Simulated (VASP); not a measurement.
MgSc2C2, 5 atoms in the cell. The structure is hexagonal, space group P6/mmm (No. 191). Conventional cell: a = 4.214 Å, b = 4.214 Å, c = 5.491 Å, α = 90.00°, β = 90.00°, γ = 120.00°. Within 2.7 Å of Mg (site symmetry 6/mmm) lie 2 C at 2.05 Å. Sc (site symmetry -6m2) has 3 Sc at 2.43 Å and 6 C at 2.53 Å within 3.2 Å. Within 1.9 Å of C (site symmetry 6mm) lie 1 C at 1.40 Å. The cell was generated, and may not be a known phase.

```yaml
Program: VASP 6.6.1
Task: single point
Functional: PBE
Potentials_or_basis: VASP PAW PBE potentials, release 64 (Mg_sv, Sc_sv, C)
Cutoff: 600 eV
k_mesh: 12 × 12 × 8
Occupations: gaussian, width 0.1 eV
Spin: no spin polarisation
Dipole_correction: no
Further_INCAR_settings: ALGO = Normal; EDIFF = 1e-06; NBANDS = 28
```

Potentials or basis: VASP PAW PBE potentials, release 64 (Mg_sv, Sc_sv, C).

Launch:

```console
$ cat potpaw_PBE.64/Mg_sv/POTCAR potpaw_PBE.64/Sc_sv/POTCAR potpaw_PBE.64/C/POTCAR > POTCAR
$ mpirun -np 1 vasp_std > vasp.out
```

Hardware: 1 thread of Intel(R) Xeon(R) Platinum 8259CL CPU @ 2.50GHz (Skylake/Cascade Lake) (shared host).

Problem. How long does it take, and how much memory?

Solution. Run time: 4.6 min on 1 thread of Intel(R) Xeon(R) Platinum 8259CL CPU @ 2.50GHz (Skylake/Cascade Lake) (shared host), peak memory 0.42 GiB. Counts: scf iterations 15, k points 95.

A closer look at the VASP input:

A setting needs another look in the VASP run above. ENCUT = 600 eV leaves little margin over the default cutoff (ENMAX) of the Mg_sv potential. An incomplete basis shows most in the stress, where it acts as a false pressure (Pulay stress), and so also in a relaxed cell. The usual choice for stresses is about 1.3 times the largest ENMAX.

The run was repeated with this line in the INCAR, and nothing else changed:

```
ENCUT = 650
```

|  | first run | second run |
| --- | --- | --- |
| pressure (GPa) | 0.30 | 0.21 |

Here the changes are small in absolute terms, which could only be known by checking.

Both runs used VASP 6.6.1, the later one in a build with local bug fixes that don't change this comparison. The second took 225 s on one core of an Intel Xeon 6975P-C, on a shared host.
